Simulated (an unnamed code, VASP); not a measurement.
## One calculation of Al5As, two programs

```xyz
6
Lattice="0.0000 3.6500 3.6500 3.6500 0.0000 3.6500 3.6500 3.6500 0.0000" Properties=species:S:1:pos:R:3 pbc="T T T"
Al    2.7375    2.7375    4.5625
Al    4.5625    4.5625    4.5625
Al    4.5625    2.7375    2.7375
Al    2.7375    4.5625    2.7375
Al    1.8250    1.8250    1.8250
As    0.0000    0.0000    0.0000
```

Alike in both runs: task relaxation of cell and atoms; functional PBE; k mesh 4 × 4 × 4; occupations gaussian, width 0.2 eV; no spin polarisation.

|  | VASP | unnamed code |
| --- | --- | --- |
| version | VASP 6.6.1 | unnamed code |
| potentials or method | VASP PAW PBE potentials, release 64 (Al, As) | scalar-relativistic, plane waves, PAW |
| plane-wave cutoff (eV) | 500 | 420 |
| valence electrons in the cell | 20 | 30 |

VASP gave:

| Item | Value |
| --- | --- |
| gap on the k mesh at the Fermi level, each at its own relaxed structure (eV) | none |
| relaxed volume (Å³/atom) | 17.82 |
| relaxed length of the cell vector where the two differ most in proportion (Å) | 5.327 |

Estimate the unnamed code's values.

gap on the k mesh at the Fermi level, each at its own relaxed structure (eV): none; relaxed volume (Å³/atom): 17.76; relaxed length of the cell vector where the two differ most in proportion (Å): 5.321.

A gap of «none» marks a metal or a gap that the smearing closes. VASP's potentials hold 20 valence electrons a cell and the unnamed code's 30, so a difference there can come from the potentials and not from the codes.

The k mesh is coarse, so the values compare programs but aren't converged. Noted on VASP's run: the highest band isn't always empty, so the run may have too few bands.

Cost of the runs:

- unnamed code: 25 s of wall time on 1 thread of an Intel Xeon at 2.5 GHz (Skylake/Cascade Lake), started by `dft run input.yaml --threads 1 --pin off --max-ram 2560MiB --backend cpu --events-out ev --progress --plain --runs-dir out`.

Each run was timed once on a shared host, so it is rough. The unnamed code's time covers its whole relaxation, of 4 steps. The unnamed code was a development build. These times show the scale of the cost.

Follow-up:

The output of the VASP run above holds a warning:

```
Your highest band is occupied at some k-points! Unless you are
performing a calculation for an insulator or semiconductor, without
unoccupied bands, you have included TOO FEW BANDS!! Please increase
the parameter NBANDS in file INCAR to ensure that the highest band
is unoccupied at all k-points. It is always recommended to include
a few unoccupied bands to accelerate the convergence of
molecular-dynamics runs (even for insulators or semiconductors),
since the presence of unoccupied bands improves wavefunction
prediction and helps to suppress 'band-crossings'.
```

With 14 bands the highest one wasn't always empty. A run without an empty band can't tell whether further states should be occupied, and if they should, its results are off.

So the calculation was run again with this line in the INCAR, and nothing else changed:

```
NBANDS = 20
```

The warning no longer appears.

|  | first run | second run |
| --- | --- | --- |
| energy per atom, σ → 0 (eV) | -3.6389 | -3.6413 |
| relaxed volume per atom (Å³) | 17.82 | 17.79 |
| relaxed length of the first cell vector (Å) | 5.327 | 5.324 |

With the change the energy per atom falls by 0.0024 eV. As far as this setting goes, the second run's values are the better ones. But the second run ends far from its input cell, whose plane waves it kept, so it should be relaxed again from there. The other settings and the input cell are as before, and weren't tested.

Both runs used VASP 6.6.1, the later one in a build with local bug fixes that don't change this comparison.
